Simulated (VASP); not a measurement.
# Si (P6/mmm) in VASP: relaxation of cell and atoms with r2SCAN

Aim: the relaxation of cell and atoms of Si with r2SCAN.

Everything below comes from runs of VASP 6.6.1. Logs are shortened: lines on timing, memory, paths and dates and some standing lists are left out, and cuts for length are marked.

## Step 1: The cell of the first run

The structure is hexagonal, space group P6/mmm (No. 191). The conventional cell has a = 4.380 Å, b = 4.380 Å, c = 2.585 Å, α = 90.00°, β = 90.00°, γ = 120.00°. Si (site symmetry 6/mmm) has 14 Si at 2.59 to 2.84 Å within 3.4 Å. Si (site symmetry -6m2) has 11 Si at 2.53 to 2.84 Å within 3.3 Å.

This isn't the form of Si at room conditions, which is diamond.

## Step 2: Relaxation of cell and atoms, r2SCAN

POSCAR reads:

```
Si
1.0
    2.1902463551     -3.7936179682      0.0000000000
   -4.3804927103      0.0000000000      0.0000000000
    0.0000000000      0.0000000000     -5.1708371794
Si
6
Direct
    1.0000000000      0.0000000000      0.5000000000
    1.0000000000      0.0000000000      0.0000000000
    0.3333333333      0.6666666667      0.2500000000
    0.3333333333      0.6666666667      0.7500000000
    0.6666666667      0.3333333333      0.2500000000
    0.6666666667      0.3333333333      0.7500000000
```

INCAR.step1 reads:

```
SYSTEM = Si
PREC     = Accurate       ! precision mode
ENCUT    = 600            ! plane-wave cutoff, eV
ISMEAR   = 0              ! smearing method
SIGMA    = 0.1            ! smearing width, eV
LREAL    = .False.        ! projectors in reciprocal space
LASPH    = .True.         ! aspherical terms in the spheres
NELM     = 100            ! most SCF steps
GGA      = PE             ! functional
ALGO     = Normal         ! electronic algorithm
EDIFF    = 1E-4           ! SCF threshold, eV
LWAVE    = .True.         ! write WAVECAR
LCHARG   = .False.        ! write CHGCAR
```

INCAR.step2 reads:

```
SYSTEM = Si
PREC     = Accurate       ! precision mode
ENCUT    = 600            ! plane-wave cutoff, eV
EDIFF    = 1E-7           ! SCF threshold, eV
ISMEAR   = 0              ! smearing method
SIGMA    = 0.1            ! smearing width, eV
LREAL    = .False.        ! projectors in reciprocal space
LASPH    = .True.         ! aspherical terms in the spheres
NELM     = 100            ! most SCF steps
ALGO     = Normal         ! electronic algorithm
ISIF     = 3              ! what is computed and relaxed
LWAVE    = .False.        ! write WAVECAR
LCHARG   = .False.        ! write CHGCAR
METAGGA  = R2SCAN         ! meta-GGA
LMIXTAU  = .True.       
IBRION   = 2              ! ionic algorithm
NSW      = 80             ! ionic steps
EDIFFG   = -0.015         ! ionic threshold
ISTART   = 1
```

KPOINTS reads:

```
Automatic mesh
0
Gamma
  12 12 8
  0 0 0
```

Potentials or basis: VASP PAW PBE potentials, release 64 (Si).

Command:

```console
$ cat potpaw_PBE.64/Si/POTCAR > POTCAR
$ cp INCAR.step1 INCAR
$ mpirun -np 1 vasp_std > vasp.out
$ cp INCAR.step2 INCAR
$ mpirun -np 1 vasp_std > vasp.out
```

OUTCAR:

```text
SYSTEM = Si
   PREC = Accurate
   ENCUT = 600
   EDIFF = 1E-7
   ISMEAR = 0
   LREAL = .False.
   LASPH = .True.
   NELM = 100
   ISIF = 3
   METAGGA = R2SCAN
   IBRION = 2
   NSW = 80
   EDIFFG = -0.015
   ISTART = 1

 ion  position               nearest neighbor table
   1  0.000  0.000  0.500-   2 2.59   2 2.59   4 2.84   5 2.84   6 2.84   3 2.84   5 2.84   6 2.84
                             3 2.84   4 2.84   5 2.84   6 2.84   3 2.84   4 2.84
   2  0.000  0.000  0.000-   1 2.59   1 2.59   4 2.84   5 2.84   6 2.84   3 2.84   5 2.84   6 2.84
                             3 2.84   4 2.84   5 2.84   6 2.84   3 2.84   4 2.84
   3  0.333  0.667  0.250-   5 2.53   5 2.53   5 2.53   4 2.59   4 2.59   1 2.84   2 2.84   2 2.84
                             1 2.84   2 2.84   1 2.84
   4  0.333  0.667  0.750-   6 2.53   6 2.53   6 2.53   3 2.59   3 2.59   1 2.84   2 2.84   2 2.84
                             1 2.84   2 2.84   1 2.84
   5  0.667  0.333  0.250-   3 2.53   3 2.53   3 2.53   6 2.59   6 2.59   1 2.84   2 2.84   1 2.84
                             2 2.84   1 2.84   2 2.84
   6  0.667  0.333  0.750-   4 2.53   4 2.53   4 2.53   5 2.59   5 2.59   1 2.84   2 2.84   1 2.84
                             2 2.84   1 2.84   2 2.84

  LATTYP: Found a hexagonal cell.
 ALAT       =     4.3804927103
 C/A-ratio  =     1.1804236467

  Lattice vectors:

 A1 = (   2.1902463551,  -3.7936179682,   0.0000000000)
 A2 = (  -4.3804927103,   0.0000000000,   0.0000000000)
 A3 = (   0.0000000000,   0.0000000000,  -5.1708371794)

Analysis of symmetry for initial positions (statically):
=====================================================================
 Subroutine PRICEL returns following result:

  LATTYP: Found a hexagonal cell.
 ALAT       =     4.3804927103
 C/A-ratio  =     0.5902118234

  Lattice vectors:

 A1 = (   2.1902463551,  -3.7936179682,   0.0000000000)
 A2 = (  -4.3804927103,   0.0000000000,   0.0000000000)
 A3 = (   0.0000000000,   0.0000000000,  -2.5854185897)

   2 primitive cells build up your supercell.

 Routine SETGRP: Setting up the symmetry group for a
 hexagonal supercell.

 Subroutine GETGRP returns: Found 24 space group operations
 (whereof 24 operations were pure point group operations)
 out of a pool of 24 trial point group operations.

The static configuration has the point symmetry D_6h.

Analysis of symmetry for dynamics (positions and initial velocities):
=====================================================================
 Subroutine PRICEL returns following result:

  LATTYP: Found a hexagonal cell.
 ALAT       =     4.3804927103
 C/A-ratio  =     0.5902118234

  Lattice vectors:

 A1 = (   2.1902463551,  -3.7936179682,   0.0000000000)
 A2 = (  -4.3804927103,   0.0000000000,   0.0000000000)
 A3 = (   0.0000000000,   0.0000000000,  -2.5854185897)

   2 primitive cells build up your supercell.

 Routine SETGRP: Setting up the symmetry group for a
 hexagonal supercell.

 Subroutine GETGRP returns: Found 24 space group operations
 (whereof 24 operations were pure point group operations)
 out of a pool of 24 trial point group operations.

The dynamic configuration has the point symmetry D_6h.

 Subroutine INISYM returns: Found 24 space group operations
 (whereof 24 operations are pure point group operations),
 and found     2 'primitive' translations

----------------------------------------------------------------------------------------

                                     Primitive cell

  volume of cell :      42.9643

  direct lattice vectors                    reciprocal lattice vectors
     2.190246355 -3.793617968  0.000000000     0.000000000 -0.263600607  0.000000000
    -4.380492710  0.000000000  0.000000000    -0.228284822 -0.131800304  0.000000000
     0.000000000  0.000000000 -2.585418590     0.000000000  0.000000000 -0.386784563

  length of vectors
     4.380492710  4.380492710  2.585418590     0.263600607  0.263600607  0.386784563

  position of ions in fractional coordinates (direct lattice)
     0.000000000  0.000000000  0.000000000
     0.333333333  0.666666667  0.500000000
     0.666666667  0.333333333  0.500000000

  ion indices of the primitive-cell ions
   primitive index   ion index
                 1           1
                 2           3
                 3           5

----------------------------------------------------------------------------------------

 KPOINTS: Automatic mesh

Automatic generation of k-mesh.
 Grid dimensions read from file:
 generate k-points for:   12   12    8

 Generating k-lattice:

  Cartesian coordinates                     Fractional coordinates (reciprocal lattice)
     0.000000000 -0.021966717  0.000000000     0.083333333  0.000000000  0.000000000
    -0.019023735 -0.010983359  0.000000000     0.000000000  0.083333333  0.000000000
     0.000000000  0.000000000 -0.024174035     0.000000000  0.000000000  0.125000000

  Length of vectors
     0.021966717  0.021966717  0.024174035

  Shift w.r.t. Gamma in fractional coordinates (k-lattice)
     0.000000000  0.000000000  0.000000000

 Subroutine IBZKPT returns following result:
 ===========================================

 Found     95 irreducible k-points:

 Following reciprocal coordinates:
            Coordinates               Weight
  0.000000  0.000000  0.000000      1.000000
  0.083333  0.000000  0.000000      6.000000
  0.166667  0.000000  0.000000      6.000000
  0.250000  0.000000  0.000000      6.000000
  0.333333  0.000000  0.000000      6.000000
  0.416667  0.000000  0.000000      6.000000
[... 16 lines left out ...]
  0.250000  0.000000  0.125000     12.000000
  0.333333  0.000000  0.125000     12.000000
 [... further k-points ...]
   k-points           NKPTS =     95   k-points in BZ     NKDIM =     95   number of bands    NBANDS=     16
   number of dos      NEDOS =    301   number of ions     NIONS =      6
   total plane-waves  NPLWV =  54432
   dimension x,y,z NGX =    36 NGY =   36 NGZ =   42
   dimension x,y,z NGXF=    72 NGYF=   72 NGZF=   84
   ions per type =               6
   NGX,Y,Z   is equivalent  to a cutoff of  13.66, 13.66, 13.50 a.u.
   NGXF,Y,Z  is equivalent  to a cutoff of  27.33, 27.33, 27.01 a.u.
 SYSTEM =  Si
   PREC   = accura    normal or accurate (medium, high low for compatibility)
   ISTART =      1    job   : 0-new  1-cont  2-samecut
   ICHARG =      0    charge: 1-file 2-atom 10-const
   ISPIN  =      1    spin polarized calculation?
   LNONCOLLINEAR =      F non collinear calculations
   LSORBIT =      F    spin-orbit coupling
   LASPH  =      T    aspherical Exc in radial PAW
   ENCUT  =  600.0 eV  44.10 Ry    6.64 a.u.   8.75  8.75 10.33*2*pi/ulx,y,z
   NELM   =    100;   NELMIN=  2; NELMDL=  0     # of ELM steps
   EDIFF  = 0.1E-06   stopping-criterion for ELM
   LREAL  =      F    real-space projection
   EDIFFG = -.1E-01   stopping-criterion for IOM
   NSW    =     80    number of steps for IOM
   IBRION =      2    ionic relax: 0-MD 1-quasi-New 2-CG
   NFREE  =      1    steps in history (QN), initial steepest desc. (CG)
   ISIF   =      3    stress and relaxation
   ISYM   =      2    0-nonsym 1-usesym 2-fastsym
   POTIM  = 0.5000    time-step for ionic-motion
   TEBEG  =    0.0;   TEEND  =   0.0 temperature during run
   PSTRESS=    0.0 pullay stress
   NELECT =      24.0000    total number of electrons
   NUPDOWN=      -1.0000    fix difference up-down
   EMIN   =  10.00;   EMAX   =-10.00  energy-range for DOS
   EFERMI =   0.00;   METHOD = LEGACY
   ISMEAR =     0;   SIGMA  =   0.10  broadening in eV -4-tet -1-fermi 0-gaus
   EFERMI_NEDOS =   21; number of points for ismear=-14 and -15
   IALGO  =     38    algorithm
   IMIX   =      4    mixing-type and parameters
     AMIX     =   0.40;   BMIX     =  1.00
     AMIX_MAG =   1.60;   BMIX_MAG =  1.00
  volume/ion in A,a.u.               =      14.32        96.65
  Fermi-wavevector in a.u.,A,eV,Ry     =   1.070121  2.022235 15.580825  1.145158
  Thomas-Fermi vector in A             =   2.205821
   LORBIT       =      0    0 simple, 1 ext, 2 COOP (PROOUT), +10 PAW based schemes
   METAGGA = R2SCAN    functional components
   LHFCALC =     F    Hartree Fock is set to
   AEXX    =    0.0000 exact exchange contribution
   IVDW    =     0    specifies the selected vdW correction
   LEPSILON=     F    determine dielectric tensor
   LRPA    =     F    only Hartree local field effects (RPA)
 conjugate gradient relaxation of ions
 non-spin polarized calculation
 Gauss-broadening in eV      SIGMA  =   0.10
  energy-cutoff  :      600.00
  volume of cell :       85.93
 maximum number of plane-waves:      2895
 NGX is ok and might be reduce to    36
   NGX = 17   NGY = 17   NGZ = 21

 number of electron      24.0000001 magnetization

 Free energy of the ion-electron system (eV)
  ---------------------------------------------------
  ext. energy  EPLUGINS =         0.00000000
  ---------------------------------------------------
  free energy    TOTEN  =       -48.34193292 eV

  energy without entropy =      -48.32873257  energy(sigma->0) =      -48.33533275

 E-fermi :  10.2160     XC(G=0): -12.0079

 val. band max:       10.2114143683   @ k =   0.1667   0.0833   0.2500
 cond. band min:      10.2229597515   @ k =   0.0833   0.0000   0.1250
 fundamental gap:      0.0115453832
 Fermi energy:        10.2160231416

 k-point     1 :       0.0000    0.0000    0.0000
  band No.  band energies     occupation
      1      -5.1322      2.00000
      2       0.1081      2.00000
      3       1.0831      2.00000
      4       5.0064      2.00000
      5       5.1864      2.00000
      6       5.4670      2.00000
[... 8 lines left out ...]
     15      11.0287      0.00000
     16      11.0308      0.00000

 k-point     2 :       0.0833    0.0000    0.0000
  band No.  band energies     occupation
      1      -5.0576      2.00000
      2       0.1811      2.00000
      3       1.1553      2.00000
      4       3.7048      2.00000
      5       4.4309      2.00000
      6       4.7168      2.00000
[... 8 lines left out ...]
     15      10.7995      0.00000
     16      11.4514      0.00000

 k-point     3 :       0.1667    0.0000    0.0000
  band No.  band energies     occupation
      1      -4.8339      2.00000
      2       0.4001      2.00000
      3       1.3718      2.00000
      4       2.2039      2.00000
      5       3.7897      2.00000
      6       4.0787      2.00000
[... 8 lines left out ...]
     15      10.3389      0.08218
     16      12.3562      0.00000
[... 362 lines left out ...]
 k-point    23 :       0.2500    0.0000    0.1250
  band No.  band energies     occupation
      1      -4.3718      2.00000
      2      -0.1543      2.00000
      3       0.9184      2.00000
      4       2.8168      2.00000
      5       3.3731      2.00000
      6       3.6666      2.00000
[... 8 lines left out ...]
     15      11.0765      0.00000
     16      12.8566      0.00000

 k-point    24 :       0.3333    0.0000    0.1250
  band No.  band energies     occupation
      1      -3.8519      2.00000
      2      -0.3183      2.00000
      3       0.3558      2.00000
      4       3.0114      2.00000
      5       3.3117      2.00000
      6       3.3176      2.00000
[... 8 lines left out ...]
     15      13.1207      0.00000
     16      13.9705      0.00000

 [... further k-points ...]

------------------------ aborting loop because EDIFF is reached ----------------------------------------

  FORCE on cell =-STRESS in cart. coord.  units (eV):
  Direction    XX          YY          ZZ          XY          YZ          ZX
  --------------------------------------------------------------------------------------
  -------------------------------------------------------------------------------------
  Total        0.0218681      0.0218681     -0.0066798      0.0000000     -0.0000000      0.0000000
  in kB        0.4077405      0.4077405     -0.1245473      0.0000000     -0.0000000      0.0000000
  external PRESSURE =       0.2303112 kB  Pullay stress =       0.0000000 kB

 VOLUME and BASIS-vectors are now :
 -----------------------------------------------------------------------------
  energy-cutoff  :      600.00
  volume of cell :       85.93
      direct lattice vectors                 reciprocal lattice vectors
     2.190246355 -3.793617968  0.000000000     0.000000000 -0.263600607  0.000000000
    -4.380492710  0.000000000  0.000000000    -0.228284822 -0.131800304  0.000000000
     0.000000000  0.000000000 -5.170837179     0.000000000  0.000000000 -0.193392282

 POSITION                                       TOTAL-FORCE (eV/Angst)
 -----------------------------------------------------------------------------------
      0.00000      0.00000     -2.58542         0.000000     -0.000000      0.000000
      0.00000      0.00000      0.00000         0.000000     -0.000000      0.000000
     -2.19025     -1.26454     -1.29271         0.000000     -0.000000      0.000000
     -2.19025     -1.26454     -3.87813         0.000000     -0.000000      0.000000
      0.00000     -2.52908     -1.29271        -0.000000      0.000000      0.000000
      0.00000     -2.52908     -3.87813        -0.000000      0.000000     -0.000000
 -----------------------------------------------------------------------------------
    total drift:                                0.000000      0.000000     -0.000000

  FREE ENERGIE OF THE ION-ELECTRON SYSTEM (eV)
  ---------------------------------------------------
  free  energy   TOTEN  =       -48.3419329188 eV

  energy  without entropy=      -48.3287325715  energy(sigma->0) =      -48.33533275

 reached required accuracy - stopping structural energy minimisation
```

Run time: 11 min. Hardware: 1 thread of Oxide Virtual Turin-like, shared host; peak memory 0.26 GiB.

Results:

| Quantity | Value |
| --- | --- |
| Free energy | -48.3419 eV |
| Pressure after relaxing | 0.0 GPa |

Final structure:
```xyz
6
Lattice="2.1902 -3.7936 0.0000 -4.3805 0.0000 0.0000 0.0000 0.0000 -5.1708" Properties=species:S:1:pos:R:3 pbc="T T T"
Si    0.0000    0.0000   -2.5854
Si    0.0000    0.0000    0.0000
Si   -2.1902   -1.2645   -1.2927
Si   -2.1902   -1.2645   -3.8781
Si    0.0000   -2.5291   -1.2927
Si    0.0000   -2.5291   -3.8781
```

Caveat: the highest band isn't always empty, so the run may have too few bands; the PAW data sets were made with another functional, which shifts forces and pressure a little.

Follow-up:

The output of the VASP run above holds a warning:

```
Your highest band is occupied at some k-points! Unless you are
performing a calculation for an insulator or semiconductor, without
unoccupied bands, you have included TOO FEW BANDS!! Please increase
the parameter NBANDS in file INCAR to ensure that the highest band
is unoccupied at all k-points. It is always recommended to include
a few unoccupied bands to accelerate the convergence of
molecular-dynamics runs (even for insulators or semiconductors),
since the presence of unoccupied bands improves wavefunction
prediction and helps to suppress 'band-crossings'.
```

With 16 bands the highest one wasn't always empty. A run without an empty band can't tell whether further states should be occupied, and if they should, its results are off.

The run was repeated with this line in the INCAR, all else as before:

```
NBANDS = 23
```

The warning no longer appears.

|  | first run | second run |
| --- | --- | --- |
| energy per atom, σ → 0 (eV) | -8.0559 | -8.0559 |
| relaxed volume per atom (Å³) | 14.32 | 14.32 |
| relaxed length of the first cell vector (Å) | 4.380 | 4.380 |
| relaxed length of the third cell vector (Å) | 5.171 | 5.171 |

Here the values hardly move, which could only be known by checking. The table's cell vectors are those of the input file, which needn't be the axes named or drawn above.

Both runs used VASP 6.6.1, the later one in a build with local bug fixes. The second took 5.4 min on one core of an Intel Xeon 6975P-C, on a shared host.
